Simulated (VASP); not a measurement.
# Ru (P6_3/mmc) in VASP: vibrations by perturbation theory with PBE

Aim: the vibrations by perturbation theory of Ru with PBE.

Program: VASP 6.6.1. These are calculated values, not measurements. Logs are shortened: lines on timing, memory, paths and dates and some standing lists are left out, and cuts for length are marked.

**1. The cell of the first run**

It takes space group P6_3/mmc (No. 194, hexagonal). The conventional cell has a = 2.706 Å, b = 2.706 Å, c = 4.282 Å, α = 90.00°, β = 90.00°, γ = 120.00°. Within 3.5 Å of Ru (site symmetry -6m2) lie 12 Ru at 2.65 to 2.71 Å.

**2. Vibrations by perturbation theory, PBE**

Contents of INCAR:

```
PREC = Accurate
ENCUT = 520
EDIFF = 1E-8
ISMEAR = -1
SIGMA = 0.15
LREAL = F
LASPH = T
NELM = 80
ALGO = Normal
ISIF = 2
LWAVE = F
LCHARG = T
GGA = PE
IBRION = 8
NSW = 1
```

Contents of KPOINTS:

```
regular mesh
0
Gamma
  18 18 10
```

Contents of POSCAR:

```
Ru
1.0
    2.7058000000      0.0000000000      0.0000000000
   -1.3529000000      2.3432915376      0.0000000000
    0.0000000000      0.0000000000      4.2819000000
Ru
2
Direct
    0.3333333333      0.6666666667      0.2500000000
    0.6666666667      0.3333333333      0.7500000000
```

Potentials or basis: VASP PAW PBE potentials, release 64 (Ru_pv).

The run is started by

```bash
$ cat potpaw_PBE.64/Ru_pv/POTCAR > POTCAR
$ mpirun -np 1 vasp_std > vasp.out
```

OUTCAR:

```text
PREC = Accurate
   ENCUT = 520
   EDIFF = 1E-8
   ISMEAR = -1
   LREAL = F
   LASPH = T
   NELM = 80
   ISIF = 2
   GGA = PE
   IBRION = 8
   NSW = 1

 ion  position               nearest neighbor table
   1  0.333  0.667  0.250-   2 2.65   2 2.65   2 2.65   2 2.65   2 2.65   2 2.65
   2  0.667  0.333  0.750-   1 2.65   1 2.65   1 2.65   1 2.65   1 2.65   1 2.65

  LATTYP: Found a hexagonal cell.
 ALAT       =     2.7058000000
 C/A-ratio  =     1.5824894671

  Lattice vectors:

 A1 = (   2.7058000000,   0.0000000000,   0.0000000000)
 A2 = (  -1.3529000000,   2.3432915376,   0.0000000000)
 A3 = (   0.0000000000,   0.0000000000,   4.2819000000)

Analysis of symmetry for initial positions (statically):
=====================================================================
 Subroutine PRICEL returns:
 Original cell was already a primitive cell.

 Routine SETGRP: Setting up the symmetry group for a
 hexagonal supercell.

 Subroutine GETGRP returns: Found 24 space group operations
 (whereof 12 operations were pure point group operations)
 out of a pool of 24 trial point group operations.

The static configuration has the point symmetry D_3d.
 The point group associated with its full space group is D_6h.

Analysis of symmetry for dynamics (positions and initial velocities):
=====================================================================
 Subroutine PRICEL returns:
 Original cell was already a primitive cell.

 Routine SETGRP: Setting up the symmetry group for a
 hexagonal supercell.

 Subroutine GETGRP returns: Found 24 space group operations
 (whereof 12 operations were pure point group operations)
 out of a pool of 24 trial point group operations.

The dynamic configuration has the point symmetry D_3d.
 The point group associated with its full space group is D_6h.

 Subroutine INISYM returns: Found 24 space group operations
 (whereof 12 operations are pure point group operations),
 and found     1 'primitive' translations

----------------------------------------------------------------------------------------

                                     Primitive cell

  volume of cell :      27.1493

  direct lattice vectors                    reciprocal lattice vectors
     2.705800000  0.000000000  0.000000000     0.369576465  0.213375072  0.000000000
    -1.352900000  2.343291538  0.000000000     0.000000000  0.426750144  0.000000000
     0.000000000  0.000000000  4.281900000     0.000000000  0.000000000  0.233541185

  length of vectors
     2.705800000  2.705800000  4.281900000     0.426750144  0.426750144  0.233541185

  position of ions in fractional coordinates (direct lattice)
     0.333333333  0.666666667  0.250000000
     0.666666667  0.333333333  0.750000000

  ion indices of the primitive-cell ions
   primitive index   ion index
                 1           1
                 2           2

----------------------------------------------------------------------------------------

 KPOINTS: regular mesh

Automatic generation of k-mesh.
 Grid dimensions read from file:
 generate k-points for:   18   18   10

 Generating k-lattice:

  Cartesian coordinates                     Fractional coordinates (reciprocal lattice)
     0.020532026  0.011854171  0.000000000     0.055555556  0.000000000  0.000000000
     0.000000000  0.023708341  0.000000000     0.000000000  0.055555556  0.000000000
     0.000000000  0.000000000  0.023354118     0.000000000  0.000000000  0.100000000

  Length of vectors
     0.023708341  0.023708341  0.023354118

  Shift w.r.t. Gamma in fractional coordinates (k-lattice)
[... 81 lines left out ...]
   LEPSILON=     F    determine dielectric tensor
   LRPA    =     F    only Hartree local field effects (RPA)
 non-spin polarized calculation
  energy-cutoff  :      520.00
  volume of cell :       27.15
 maximum number of plane-waves:       752
 NGX is ok and might be reduce to    20
   NGX =  9   NGY =  9   NGZ = 15

--------------------------------------- Ionic step        1  -------------------------------------------

 number of electron      28.0000008 magnetization

 Free energy of the ion-electron system (eV)
  ---------------------------------------------------
  ext. energy  EPLUGINS =         0.00000000
  ---------------------------------------------------
  free energy    TOTEN  =       -18.52452828 eV

  energy without entropy =      -18.39940404  energy(sigma->0) =      -18.46196616

 E-fermi :  12.8573     XC(G=0): -14.1203

 val. band max:       12.8489733855   @ k =   0.4444   0.1111   0.5000
 cond. band min:      12.8640220526   @ k =   0.1111   0.0556   0.4000
 fundamental gap:      0.0150486671
 Fermi energy:        12.8573225019

 k-point     1 :       0.0000    0.0000    0.0000
  band No.  band energies     occupation
      1     -30.8018      2.00000
      2     -29.8671      2.00000
      3     -29.8671      2.00000
      4     -29.6969      2.00000
      5     -29.6969      2.00000
      6     -29.6576      2.00000
[... 481 lines left out ...]
      5     -29.9474      2.00000
      6     -29.8702      2.00000
[... 10 lines left out ...]
     17      16.6022      0.00000
     18      20.2556      0.00000

 [... further k-points ...]

------------------------ aborting loop because EDIFF is reached ----------------------------------------

  FORCE on cell =-STRESS in cart. coord.  units (eV):
  Direction    XX          YY          ZZ          XY          YZ          ZX
  --------------------------------------------------------------------------------------
  -------------------------------------------------------------------------------------
  Total        0.8789671      0.8789671      0.7430796      0.0000000      0.0000000      0.0000000
  in kB       51.8710067     51.8710067     43.8517933      0.0000000      0.0000000      0.0000000
  external PRESSURE =      49.1979356 kB  Pullay stress =       0.0000000 kB

 VOLUME and BASIS-vectors are now :
 -----------------------------------------------------------------------------
  energy-cutoff  :      520.00
  volume of cell :       27.15
      direct lattice vectors                 reciprocal lattice vectors
     2.705800000  0.000000000  0.000000000     0.369576465  0.213375072  0.000000000
    -1.352900000  2.343291538  0.000000000     0.000000000  0.426750144  0.000000000
     0.000000000  0.000000000  4.281900000     0.000000000  0.000000000  0.233541185

 POSITION                                       TOTAL-FORCE (eV/Angst)
 -----------------------------------------------------------------------------------
     -0.00000      1.56219      1.07048         0.000000     -0.000000      0.000000
      1.35290      0.78110      3.21143         0.000000      0.000000      0.000000
 -----------------------------------------------------------------------------------
    total drift:                               -0.000000      0.000000     -0.000000

  FREE ENERGIE OF THE ION-ELECTRON SYSTEM (eV)
  ---------------------------------------------------
  free  energy   TOTEN  =       -18.5245282757 eV

  energy  without entropy=      -18.3994040395  energy(sigma->0) =      -18.46196616

[... ionic steps 2 to 3 ...]

--------------------------------------- Ionic step        4  -------------------------------------------

------------------------ aborting loop because EDIFF is reached ----------------------------------------

[... ionic steps 5 to 5 ...]

--------------------------------------- Ionic step        6  -------------------------------------------

 Free energy of the ion-electron system (eV)
  ---------------------------------------------------
  ---------------------------------------------------
  free energy    TOTEN  =        -0.74110882 eV

  energy without entropy =       -0.74110882

------------------------ aborting loop because EDIFF is reached ----------------------------------------

 INTERNAL STRAIN TENSOR  FOR ION    1  DIRECTION 3   (eV/Angst):
 -----------------------------------------------------------------------------
    -0.05969  0.00000  0.00000
     0.00000 -0.05969  0.00000
     0.00000  0.00000  0.12601

 INTERNAL STRAIN TENSOR FOR ION    2 for displacements in x,y,z  (eV/Angst):
          X           Y           Z          XY          YZ          ZX
  --------------------------------------------------------------------------------
  x     0.00000     0.00000     0.00000     2.90220     0.00000     0.00000
  y     2.90220    -2.90220     0.00000     0.00000     0.00000     0.00000
  z    -0.00000    -0.00000     0.00000     0.00000     0.00000    -0.00000

 SECOND DERIVATIVES (NOT SYMMETRIZED)
 ------------------------------------
               1X          1Y          1Z          2X          2Y          2Z
  1X    -7.035394    0.000000    0.000000    7.035394    0.000000    0.000000
  1Y     0.000000   -7.035394    0.000000    0.000000    7.035394    0.000000
  1Z     0.000000    0.000000  -12.314455    0.000000   -0.000000   12.314455
  2X     7.035394    0.000000    0.000000   -7.035394    0.000000    0.000000
  2Y     0.000000    7.035394    0.000000    0.000000   -7.035394    0.000000
  2Z     0.000000   -0.000000   12.314455    0.000000    0.000000  -12.314455

 Eigenvectors and eigenvalues of the dynamical matrix
 ----------------------------------------------------

   1 f  =    7.717243 THz    48.488870 2PiTHz  257.419530 cm-1    31.915940 meV
             X         Y         Z           dx          dy          dz
     -0.000000  1.562194  1.070475     0.000000   -0.000000   -0.707107
      1.352900  0.781097  3.211425    -0.000000    0.000000    0.707107
[... 16 lines left out ...]
   5 f  =    0.000000 THz     0.000000 2PiTHz    0.000002 cm-1     0.000000 meV
             X         Y         Z           dx          dy          dz
     -0.000000  1.562194  1.070475     0.235462    0.073403   -0.662699
      1.352900  0.781097  3.211425     0.235462    0.073403   -0.662699

   6 f/i=    0.000000 THz     0.000000 2PiTHz    0.000001 cm-1     0.000000 meV
             X         Y         Z           dx          dy          dz
     -0.000000  1.562194  1.070475     0.374843    0.566654    0.195949
      1.352900  0.781097  3.211425     0.374843    0.566654    0.195949

--------------------------------------------------------------------------------------------------------

 ELASTIC MODULI CONTR FROM IONIC RELAXATION (kBar)
 Direction    XX          YY          ZZ          XY          YZ          ZX
 --------------------------------------------------------------------------------
 XX         -70.6511     70.6511     -0.0000     -0.0000      0.0000      0.0000
 YY          70.6511    -70.6511      0.0000     -0.0000      0.0000     -0.0000
 ZZ          -0.0000      0.0000     -0.0000      0.0000      0.0000      0.0000
 XY          -0.0000     -0.0000      0.0000    -70.6511      0.0000      0.0000
 YZ           0.0000      0.0000      0.0000      0.0000      0.0000      0.0000
 ZX           0.0000     -0.0000      0.0000      0.0000      0.0000     -0.0000
 --------------------------------------------------------------------------------
```

It took 14 min on 1 thread of Oxide Virtual Turin-like, shared host; peak memory 0.87 GiB.

Results:

- Highest phonon frequency at Γ: 257 cm⁻¹

Phonon frequencies in cm⁻¹ (negative: imaginary):
```tsv
q point	frequencies
(0.000, 0.000, 0.000)	0 0 0 195 195 257
```

Caveat: the cell stands under pressure or tension, which shifts response properties.

A second look at the settings:

There is a warning in the output of the VASP run above:

```
Your highest band is occupied at some k-points! Unless you are
performing a calculation for an insulator or semiconductor, without
unoccupied bands, you have included TOO FEW BANDS!! Please increase
the parameter NBANDS in file INCAR to ensure that the highest band
is unoccupied at all k-points. It is always recommended to include
a few unoccupied bands to accelerate the convergence of
molecular-dynamics runs (even for insulators or semiconductors),
since the presence of unoccupied bands improves wavefunction
prediction and helps to suppress 'band-crossings'.
```

With 18 bands the highest one wasn't always empty. A run without an empty band can't tell whether further states should be occupied, and if they should, its results are off.

So the calculation was run again with this line in the INCAR, and nothing else changed:

```
NBANDS = 26
```

The warning no longer appears.

|  | first run | second run |
| --- | --- | --- |
| highest mode of the calculated cell (cm⁻¹) | 257 | 257 |

Here the values hardly move, which could only be known by checking.

Both runs used VASP 6.6.1, the later one in a build with local bug fixes. The second took 20 min on one core of an Intel Xeon Platinum 8375C, on a shared host.
